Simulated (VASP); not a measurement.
# Bi2Te3 (Tellurobismuthite): excitons from the Bethe-Salpeter equation, part 2 of 3

Wanted: the lowest vertical excitons of Bi2Te3 (Tellurobismuthite) and its absorption. The cell has space group R-3m. The start is a cell from a database of measured crystal structures.

VASP 6.6.1, plane waves and PAW; the level of theory is named at each step.

So far. Step 2 (Ground state): The cell has a gap of 0.285 eV on mesh and path. Spin-orbit coupling is left out, which can shift or reorder these edges. Forces of up to 0.053 eV/Å remain in these settings.

### 3. Empty bands

Level of this step: PBE; plane waves and PAW (Bi_d_GW, Te_GW) (VASP).

The next step needs empty bands that the ground-state run didn't converge, so the Hamiltonian is diagonalised exactly for NBANDS bands, in a single step. LOPTICS writes the k-derivatives of the orbitals (WAVEDER), which give the long-wavelength limit of the screening.

INCAR reads:

```
SYSTEM = Bi2Te3
PREC = Accurate
ENCUT = 300
ISMEAR = 0
SIGMA = 0.01
LREAL = .FALSE.
GGA = PE
NBANDS = 392
ALGO = Exact
NELM = 1
LWAVE = .TRUE.
LCHARG = .FALSE.
LOPTICS = .TRUE.
NEDOS = 1000
CSHIFT = 0.1
```

POSCAR reads:

```
Bi2Te3
1.0
    2.1930000000      1.2661291403     10.1656666667
   -2.1930000000      1.2661291403     10.1656666667
    0.0000000000     -2.5322582807     10.1656666667
Bi Te
2 3
Direct
    0.4000000000      0.4000000000      0.4000000000
    0.6000000000      0.6000000000      0.6000000000
    0.0000000000      0.0000000000      0.0000000000
    0.2095000000      0.2095000000      0.2095000000
    0.7905000000      0.7905000000      0.7905000000
```

KPOINTS reads:

```
Automatic mesh
0
Gamma
4 4 4
0 0 0
```

The projector-augmented-wave data sets are Bi_d_GW and Te_GW (PBE family, release 64).

On the command line:

```console
$ mpirun -np 8 vasp_std
```

The log of the run:

```text
[banner, memory and clock lines left out]
running    8 mpi-ranks, on    1 nodes
 distrk:  each k-point on    8 cores,    1 groups
 distr:  one band on    1 cores,    8 groups

 POSCAR found type information on POSCAR BiTe
 POSCAR found :  2 types and       5 ions
 [... a notice as in an earlier step ...]

 LDA part: xc-table for (Slater+PW92), standard interpolation
 found WAVECAR, reading the header
  number of bands has changed, file:    32 present:   392
  trying to continue reading WAVECAR, but it might fail
 POSCAR, INCAR and KPOINTS ok, starting setup
 FFT: planning ... GRIDC
 FFT: planning ... GRID_SOFT
 FFT: planning ... GRID
 reading WAVECAR
 random initialization beyond band           32
 the WAVECAR file was read successfully
 initial charge from wavefunction
 entering main loop
       N       E                     dE             d eps       ncg     rms          rms(c)
DIA:   1    -0.182945073461E+02   -0.18295E+02    0.00000E+00     0   0.000E+00
   1 F= -.18294507E+02 E0= -.18294507E+02  d E =-.110870E-20
 writing wavefunctions
 optical routines
 imaginary and real dielectric function
 recalculating local potential from charge density
 direction            1
 direction            2
 direction            3
```

It took 2.8 min on 8 MPI ranks of AMD EPYC 7R43, shared host; peak memory 2.4 GiB.

From OUTCAR (step 3):

```text
The static configuration has the point symmetry D_3d.

 Found     13 irreducible k-points:

   k-points           NKPTS =     13   k-points in BZ     NKDIM =     13   number of bands    NBANDS=    392

   NELECT =      52.0000    total number of electrons

 E-fermi :   4.8848

 k-point     1 :       0.0000    0.0000    0.0000
  band No.  band energies     occupation
    ...
     22       3.1095      2.00000
     23       3.1095      2.00000
     24       3.9562      2.00000
     25       3.9562      2.00000
     26       4.8224      2.00000
     27       5.1079      0.00000
     28       5.4665      0.00000
     29       5.4665      0.00000
     30       6.7809      0.00000
     31       6.9245      0.00000
    ...

 k-point     3 :       0.5000    0.0000    0.0000
  band No.  band energies     occupation
    ...
     22       1.6684      2.00000
     23       1.9080      2.00000
     24       2.4072      2.00000
     25       3.9066      2.00000
     26       4.3120      2.00000
     27       5.3896      0.00000
     28       5.8745      0.00000
     29       7.5650      0.00000
     30       7.5996      0.00000
     31       8.1588      0.00000
    ...

  Total        1.5502524      1.5502524      1.2286999      0.0000000     -0.0000000      0.0000000
  in kB       14.6659174     14.6659174     11.6239208      0.0000000     -0.0000000      0.0000000
  external PRESSURE =      13.6519185 kB  Pullay stress =       0.0000000 kB

 POSITION                                       TOTAL-FORCE (eV/Angst)
 -----------------------------------------------------------------------------------
      0.00000     -0.00000     12.19880         0.000000     -0.000000      0.005975
      0.00000     -0.00000     18.29820         0.000000      0.000000     -0.005975
      0.00000      0.00000      0.00000        -0.000000      0.000000     -0.000000
      0.00000     -0.00000      6.38912         0.000000     -0.000000      0.052729
      0.00000     -0.00000     24.10788         0.000000      0.000000     -0.052729
 -----------------------------------------------------------------------------------
    total drift:                                0.000000      0.000000      0.000000

  FREE ENERGIE OF THE ION-ELECTRON SYSTEM (eV)
  ---------------------------------------------------
  free  energy   TOTEN  =       -18.2945073461 eV

  energy  without entropy=      -18.2945073461  energy(sigma->0) =      -18.29450735

 plasma frequency squared (from intraband transitions) (eV^2)
  --------------------------------------------------------------------------------------
       0.000       0.000       0.000
       0.000       0.000      -0.000
       0.000      -0.000       0.000

[... 11 parts as in an earlier step ...]

[... 1 further part left out ...]
```

The gap is read on the k-mesh alone, so it is an upper bound where the band edges lie off the mesh, and a coarse mesh can show a gap where there is none.

Numbers from this step:

```yaml
gap_on_the_k_mesh: 0.2855 eV
least_direct_gap_on_the_k_mesh: 0.2855 eV
```

WAVECAR now holds 392 bands for 52 electrons. Its independent-particle dielectric tensor has xx, yy, zz = 52.4, 52.4, 64.9 on this mesh. It isn't tested for convergence in mesh or bands and lacks local fields, and at a small direct gap a coarse mesh makes it too large, which overscreens the GW step.

### 4. G0W0

This step: G0W0 on PBE; plane waves and PAW (Bi_d_GW, Te_GW) (VASP 6.6.1).

G0W0 keeps orbitals and screening fixed and shifts each of the lowest NBANDSGW levels once. LWAVE keeps the quasiparticle levels in WAVECAR, and the W files hold the screened interaction for the next step.

INCAR reads:

```
SYSTEM = Bi2Te3
PREC = Accurate
ENCUT = 300
ISMEAR = 0
SIGMA = 0.01
LREAL = .FALSE.
GGA = PE
NBANDS = 392
ALGO = EVGW0
NELMGW = 1
ENCUTGW = 100
NOMEGA = 48
PRECFOCK = Fast
NBANDSGW = 40
LWAVE = .TRUE.
LCHARG = .FALSE.
```

POSCAR is that of step 3.

KPOINTS is that of step 3.

On the command line:

```console
$ mpirun -np 8 vasp_std
```

The log of the run:

```text
[banner, memory and clock lines left out]
running    8 mpi-ranks, on    1 nodes
 distrk:  each k-point on    8 cores,    1 groups
 distr:  one band on    1 cores,    8 groups

 POSCAR found type information on POSCAR BiTe
 POSCAR found :  2 types and       5 ions
 [... a notice as in an earlier step ...]

|                                                                             |
|           W    W    AA    RRRRR   N    N  II  N    N   GGGG   !!!           |
|           W    W   A  A   R    R  NN   N  II  NN   N  G    G  !!!           |
|           W    W  A    A  R    R  N N  N  II  N N  N  G       !!!           |
|           W WW W  AAAAAA  RRRRR   N  N N  II  N  N N  G  GGG   !            |
|           WW  WW  A    A  R   R   N   NN  II  N   NN  G    G                |
|           W    W  A    A  R    R  N    N  II  N    N   GGGG   !!!           |
|                                                                             |
|     The default for ENCUTGWSOFT is different in this version of VASP.       |
|     please manually set ENCUTGWSOFT =100 in the INCAR file.                 |
|                                                                             |

 LDA part: xc-table for (Slater+PW92), standard interpolation
 found WAVECAR, reading the header
 POSCAR, INCAR and KPOINTS ok, starting setup
 FFT: planning ... GRIDC
 FFT: planning ... GRID_SOFT
 FFT: planning ... GRID
 reading WAVECAR
 the WAVECAR file was read successfully
 initial charge from wavefunction
 available memory per node:     90.21 GB, setting MAXMEM to     92379

 The Fermi energy was updated, please check that it is located mid-gap
 values below the HOMO (VB) or above the LUMO (CB) will cause erroneous energies
 E-fermi :   4.9651

 calculate exact exchange contribution
 the WAVEDER file was read successfully
|                                                                             |
|           W    W    AA    RRRRR   N    N  II  N    N   GGGG   !!!           |
|           W    W   A  A   R    R  NN   N  II  NN   N  G    G  !!!           |
|           W    W  A    A  R    R  N N  N  II  N N  N  G       !!!           |
|           W WW W  AAAAAA  RRRRR   N  N N  II  N  N N  G  GGG   !            |
|           WW  WW  A    A  R   R   N   NN  II  N   NN  G    G                |
|           W    W  A    A  R    R  N    N  II  N    N   GGGG   !!!           |
|                                                                             |
|     Automatic setting of frequency mesh for GW failed. Frequency mesh       |
|     properly not suitable for determining QP energies. Consider             |
|     increasing number of kpoints.                                           |
|                                                                             |

energies w=
    0.000    0.000    2.166    0.000    4.324    0.000    6.466    0.000
    8.586    0.000   10.679    0.000   12.740    0.000   14.767    0.000
   16.758    0.000   18.715    0.000   20.637    0.000   22.529    0.000
   24.392    0.000   26.231    0.000   28.052    0.000   29.858    0.000
   31.656    0.000   33.451    0.000   35.252    0.000   37.063    0.000
   38.894    0.000   40.752    0.000   42.647    0.000   44.587    0.000
   46.585    0.000   48.651    0.000   50.801    0.000   53.050    0.000
   55.416    0.000   57.920    0.000   60.588    0.000   63.449    0.000
   66.540    0.000   69.905    0.000   73.596    0.000   77.682    0.000
   82.248    0.000   87.401    0.000   93.284    0.000  100.086    0.000
  108.059    0.000  117.559    0.000  129.088    0.000  143.394    0.000
  161.626    0.000  185.653    0.000  218.734    0.000  267.088    0.000
 responsefunction array rank=     408
 LDA part: xc-table for (Slater+PW92), standard interpolation

 min. memory requirement per mpi rank    502.5 MB, per node   4020.2 MB

 allocating   6 responsefunctions rank=   408
 shmem allocating  48 responsefunctions rank=   408
 response function shared by NCSHMEM nodes    1
 Doing            6  frequencies on each core in blocks of           48
NQ=   1    0.0000    0.0000    0.0000,
|.........|.........|.........|.........|.........|.........|.........|.........
 performed       1625000 updates of chi_q(r,r)
 total number of BLAS operations       1968.05 Gflops
NQ=   2    0.2500    0.0000    0.0000,
|.........|.........|.........|.........|.........|.........|.........|.........
 performed       4411000 updates of chi_q(r,r)
 total number of BLAS operations       5306.16 Gflops
NQ=   3    0.5000    0.0000    0.0000,
|.........|.........|.........|.........|.........|.........|.........|.........
 performed       6507000 updates of chi_q(r,r)
 total number of BLAS operations       7753.17 Gflops
NQ=   4    0.2500    0.2500    0.0000,
|.........|.........|.........|.........|.........|.........|.........|.........
 performed       9293000 updates of chi_q(r,r)
 total number of BLAS operations      11160.64 Gflops
NQ=   5    0.5000    0.2500    0.0000,
|.........|.........|.........|.........|.........|.........|.........|.........
 performed      12518000 updates of chi_q(r,r)
 total number of BLAS operations      14925.58 Gflops
NQ=   6   -0.2500    0.2500    0.0000,
|.........|.........|.........|.........|.........|.........|.........|.........
 performed      15272000 updates of chi_q(r,r)
 total number of BLAS operations      18175.14 Gflops
NQ=   7    0.5000    0.5000    0.0000,
|.........|.........|.........|.........|.........|.........|.........|.........
 performed      17368000 updates of chi_q(r,r)
 total number of BLAS operations      20571.17 Gflops
NQ=   8    0.2500    0.2500    0.2500,
|.........|.........|.........|.........|.........|.........|.........|.........
 performed      19307000 updates of chi_q(r,r)
 total number of BLAS operations      22991.84 Gflops
NQ=   9    0.5000    0.2500    0.2500,
|.........|.........|.........|.........|.........|.........|.........|.........
 performed      22093000 updates of chi_q(r,r)
 total number of BLAS operations      26399.31 Gflops
NQ=  10   -0.2500    0.2500    0.2500,
|.........|.........|.........|.........|.........|.........|.........|.........
 performed      24879000 updates of chi_q(r,r)
 total number of BLAS operations      29583.96 Gflops
NQ=  11    0.5000    0.5000    0.2500,
|.........|.........|.........|.........|.........|.........|.........|.........
 performed      27665000 updates of chi_q(r,r)
 total number of BLAS operations      32887.65 Gflops
NQ=  12   -0.2500    0.5000    0.2500,
|.........|.........|.........|.........|.........|.........|.........|.........
 performed      30701000 updates of chi_q(r,r)
 total number of BLAS operations      36432.94 Gflops
NQ=  13    0.5000    0.5000    0.5000,
|.........|.........|.........|.........|.........|.........|.........|.........
 performed      32326000 updates of chi_q(r,r)
 total number of BLAS operations      38576.77 Gflops
 resolving degeneracies of screened two electron integrals

 calculate QP shifts <psi_nk| G(iteration)W_0 |psi_nk>: iteration 1
 writing wavefunctions
 entering main loop
```

The job ended after 67 min (8 MPI ranks; peak memory 4.1 GiB; 8.9 h of CPU time).

OUTCAR, selected parts (step 4):

```text
The static configuration has the point symmetry D_3d.

 Found     13 irreducible k-points:

   k-points           NKPTS =     13   k-points in BZ     NKDIM =     64   number of bands    NBANDS=    392

   NELECT =      52.0000    total number of electrons

 E-fermi :   4.9651

 QP shifts <psi_nk| G(iteration)W_0 |psi_nk>: iteration 1
 for sc-GW calculations column KS-energies equals QP-energies in previous step
 and V_xc(KS)=  KS-energies - (<T + V_ion + V_H > + <T+V_H+V_ion>^1  + <V_x>^1)
 k-point   1 :       0.0000    0.0000    0.0000
  band No.  KS-energies  QP-energies   sigma(KS)   V_xc(KS)     V^pw_x(r,r')   Z            occupation Imag(sigma)
    ...
     23       3.1095       2.3808     -11.6126     -10.7246     -12.6405       0.8206       2.0000       0.5635
     24       3.9562       3.3338     -11.3985     -10.6383     -12.0816       0.8187       2.0000       0.4429
     25       3.9562       3.3338     -11.3985     -10.6383     -12.0816       0.8187       2.0000       0.4429
     26       4.8224       4.4824     -11.2978     -10.8845     -11.1643       0.8227       2.0000       0.2353
     27       5.1079       5.4909      -9.6701     -10.1302      -7.3518       0.8324       0.0000      -0.3778
     28       5.4665       5.8279     -10.0337     -10.4702      -7.6165       0.8281       0.0000      -0.4278
     29       5.4665       5.8279     -10.0337     -10.4702      -7.6165       0.8281       0.0000      -0.4278
     30       6.7809       7.3314      -9.5889     -10.2519      -6.5203       0.8303       0.0000      -0.6147
    ...

 k-point   2 :       0.2500    0.0000    0.0000
  band No.  KS-energies  QP-energies   sigma(KS)   V_xc(KS)     V^pw_x(r,r')   Z            occupation Imag(sigma)
    ...
     23       2.7954       2.1458     -11.1071     -10.3198     -11.8790       0.8251       2.0000       0.5192
     24       3.8408       3.2089     -11.4730     -10.7013     -12.2282       0.8189       2.0000       0.4675
     25       3.9465       3.4600     -11.2881     -10.6956     -11.6419       0.8210       2.0000       0.3602
     26       4.2019       3.7182     -11.3715     -10.7831     -11.6700       0.8221       2.0000       0.3611
     27       5.8327       6.2437      -9.8330     -10.3286      -7.3416       0.8293       0.0000      -0.4436
     28       6.2396       6.7122     -10.1094     -10.6791      -7.4775       0.8295       0.0000      -0.4870
     29       6.2797       6.7445     -10.0576     -10.6185      -7.4008       0.8288       0.0000      -0.5100
     30       7.3284       7.9455      -9.9159     -10.6586      -6.8183       0.8309       0.0000      -0.6376
    ...

 k-point   3 :       0.5000    0.0000    0.0000
  band No.  KS-energies  QP-energies   sigma(KS)   V_xc(KS)     V^pw_x(r,r')   Z            occupation Imag(sigma)
    ...
     23       1.9080       1.0028     -11.3993     -10.2998     -12.7923       0.8232       2.0000       0.7130
     24       2.4072       1.5894     -10.8924      -9.8986     -12.0151       0.8229       2.0000       0.6336
     25       3.9066       3.2794     -11.3907     -10.6255     -12.0679       0.8197       2.0000       0.4432
     26       4.3120       3.8540     -11.2986     -10.7411     -11.4755       0.8215       2.0000       0.3214
     27       5.3896       5.7815      -9.6689     -10.1407      -7.2384       0.8307       0.0000      -0.4161
     28       5.8745       6.2627      -9.9262     -10.3945      -7.4539       0.8289       0.0000      -0.4491
     29       7.5650       8.2005     -10.0498     -10.8153      -6.9802       0.8302       0.0000      -0.6538
     30       7.5996       8.1082      -8.7004      -9.3099      -5.4349       0.8343       0.0000      -0.6732
    ...

[... 7 parts as in an earlier step ...]

[... 5 further parts left out ...]
```

This step gave:

- quasiparticle gap on the mesh: 1.008 eV
- smallest direct quasiparticle gap on the mesh: 1.008 eV
- gap of the starting orbitals on the mesh: 0.2855 eV

GW takes the gap from 0.285 to 1.008 eV. Spin-orbit coupling is left out. The value holds for 392 bands, ENCUTGW = 100 eV and this mesh, and isn't shown to be converged in them. VASP warns that the automatic setting of its frequency mesh failed and advises more k points, so the value is in doubt.

### A fault in the set-up: too few frequencies

Before these numbers are used, one warning in the log of the run of step 4 needs an answer:

```text
 -----------------------------------------------------------------------------
|                                                                             |
|           W    W    AA    RRRRR   N    N  II  N    N   GGGG   !!!           |
|           W    W   A  A   R    R  NN   N  II  NN   N  G    G  !!!           |
|           W    W  A    A  R    R  N N  N  II  N N  N  G       !!!           |
|           W WW W  AAAAAA  RRRRR   N  N N  II  N  N N  G  GGG   !            |
|           WW  WW  A    A  R   R   N   NN  II  N   NN  G    G                |
|           W    W  A    A  R    R  N    N  II  N    N   GGGG   !!!           |
|                                                                             |
|     Automatic setting of frequency mesh for GW failed. Frequency mesh       |
|     properly not suitable for determining QP energies. Consider             |
|     increasing number of kpoints.                                           |
|                                                                             |
 -----------------------------------------------------------------------------
```

NOMEGA = 48 has to cover frequencies up to 267 eV, and near 10 eV its points are 2.09 eV apart. Its first step, 2.17 eV, is too large beside a starting gap of 0.29 eV. The warning suggests more k points, but the grid itself can be refined on the same mesh. Unless CSHIFT is set, fewer frequencies also mean a wider broadening of the response, and a wide broadening shifts the quasiparticle levels.

The rerun takes more frequencies, sets the end of the grid's dense part (OMEGAMAX), and fixes CSHIFT so that grid and broadening can be tested one at a time. After a fresh ground state and empty bands, the GW step runs with these changes:

```diff
-NOMEGA = 48
+NOMEGA = 384
+MAXMEM = 1400
+OMEGAMAX = 30
+CSHIFT = 0.2
```

MAXMEM only caps each rank's memory. Started by `mpirun -np 28 vasp_std`, it gives these band edges in OUTCAR:

```text
 k-point   1 :       0.0000    0.0000    0.0000
  band No.  KS-energies  QP-energies   sigma(KS)   V_xc(KS)     V^pw_x(r,r')   Z            occupation Imag(sigma)
    ...
     26       4.8224       4.6557     -11.1078     -10.8845     -11.1643       0.7467       2.0000       0.0181
     27       5.1079       5.1534     -10.0706     -10.1302      -7.3518       0.7629       0.0000      -0.0309
```

All runs of the test:

| run | NOMEGA | OMEGAMAX (eV) | CSHIFT (eV) | spacing near 10 eV (eV) | grid warning | gap (eV) | wall time |
| --- | --- | --- | --- | --- | --- | --- | --- |
| first run | 48 | default | default | 2.09 | yes | 1.008 | 67 min |
| the same again | 48 | default | default | 2.09 | yes | 1.008 | 15 min |
| test | 192 | 30 | 0.4 | 0.12 | yes | 0.511 | 18 min |
| test | 192 | 30 | 0.2 | 0.12 | yes | 0.498 | 20 min |
| rerun | 384 | 30 | 0.2 | 0.11 | no | 0.498 | 23 min |

Doubling the grid from 192 to 384 points moves the gap by 1 meV, and the warning is gone. By the logs the larger grid is hardly any finer near 10 eV, so it doesn't test the spacing there. Halving the broadening from 0.4 to 0.2 eV moves it by 13 meV. Apart from that spacing, that leaves about 0.02 eV of doubt from the frequency integration. Differences are taken before rounding. The first run was on 8 MPI ranks of AMD EPYC 7R43 (Zen 3), shared host. The new runs used another build of VASP 6.6.1, on 28 MPI ranks of AMD EPYC (Zen 4) in a virtual machine, shared host.

The quasiparticle gap on this mesh is 0.50 eV, not 1.01 eV: the first grid put it 0.51 eV (103 %) too high. The GW correction to the starting gap is +0.21 eV in place of +0.72 eV. Anything else that rests on VASP's first quasiparticle levels still carries the first grid's error. The reruns keep the bands, response cutoff and k mesh of the first, so they say nothing about convergence in those.

[end of part 2 of 3]

[Lines on the potential files, build, host, timing and source positions are cut from VASP's logs without a mark.]

[Logs are printed without paths, hosts, clocks, repeated set-up lines and the standing remarks that a program may print on its own settings, such as how far it seeks lower states.]

[Hosts, paths, dates, database ids (printed as entryN), source tags and the programs' standing remarks are cut or masked in the printed files.]

[Pressures printed for these runs are not shown converged in the cutoff: they can be off by several GPa and have the wrong sign.]

[In band tables of VASP the shares of atoms and orbitals are scaled to a sum of 1 inside the atoms' spheres.]
